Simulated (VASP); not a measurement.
A run of VASP 6.6.1 is set up as follows.

The input INCAR:

```
SYSTEM = RbTe4
PREC = Accurate ; ENCUT = 600
EDIFF = 1E-6 ; ISMEAR = 0
SIGMA = 0.1 ; LREAL = .FALSE.
LASPH = .TRUE. ; NELM = 80
ALGO = Fast ; ISIF = 3
LWAVE = .FALSE. ; LCHARG = .FALSE.
GGA = PE ; IVDW = 12
IBRION = 2 ; NSW = 100
EDIFFG = -0.01
```

File KPOINTS:

```
Automatic mesh
0
G
  10 10 4
  0 0 0
```

Contents of POSCAR:

```
RbTe4
1.0
    4.3480951112      0.0000000000      0.0000000000
    0.0000000000      4.3480951112      0.0000000000
    0.0000000000      0.0000000000      9.7509707172
Rb Te
1 4
Direct
    0.5000000000      0.5000000000      0.0000000000
    0.5000000000      0.0000000000      0.6892188900
    0.0000000000      0.5000000000      0.6892188900
    0.5000000000      0.0000000000      0.3107811100
    0.0000000000      0.5000000000      0.3107811100
```

Potentials or basis: VASP PAW PBE potentials, release 64 (Rb_sv, Te).

The run is started by

```console
$ cat potpaw_PBE.64/Rb_sv/POTCAR potpaw_PBE.64/Te/POTCAR > POTCAR
$ mpirun -np 1 vasp_std > vasp.out
```

(1) Estimate the relaxed cell.

(2) What does it give for the space group after relaxing (to 0.05 Å)?

Answers

(1) a = 4.353 Å, b = 4.353 Å, c = 9.796 Å, α = 90.00°, β = 90.00°, γ = 90.00°.

(2) P4/mmm (No. 123).

Run time: the PBE+D3(BJ) cell relaxation behind this (5 atoms in its input) took 18 min of wall time on one MPI rank of Intel Xeon Platinum 8488C (Sapphire Rapids). The host was shared with other jobs, which can slow a run.

Checking the settings:

There is a warning in the output of the VASP run above:

```
Your highest band is occupied at some k-points! Unless you are
performing a calculation for an insulator or semiconductor, without
unoccupied bands, you have included TOO FEW BANDS!! Please increase
the parameter NBANDS in file INCAR to ensure that the highest band
is unoccupied at all k-points. It is always recommended to include
a few unoccupied bands to accelerate the convergence of
molecular-dynamics runs (even for insulators or semiconductors),
since the presence of unoccupied bands improves wavefunction
prediction and helps to suppress 'band-crossings'.
```

With 20 bands the highest one wasn't always empty. A run without an empty band can't tell whether further states should be occupied, and if they should, its results are off.

The run was repeated with this line in the INCAR, and nothing else changed:

```
NBANDS = 28
```

The warning no longer appears.

|  | first run | second run |
| --- | --- | --- |
| relaxed length of the first cell vector (Å) | 4.353 | 4.353 |
| relaxed length of the third cell vector (Å) | 9.796 | 9.797 |

Here the values hardly move, which could only be known by checking.

Both runs used VASP 6.6.1, the later one in a build with local bug fixes. The second took 43 min on one core of an Intel Xeon Platinum 8375C, on a shared host.
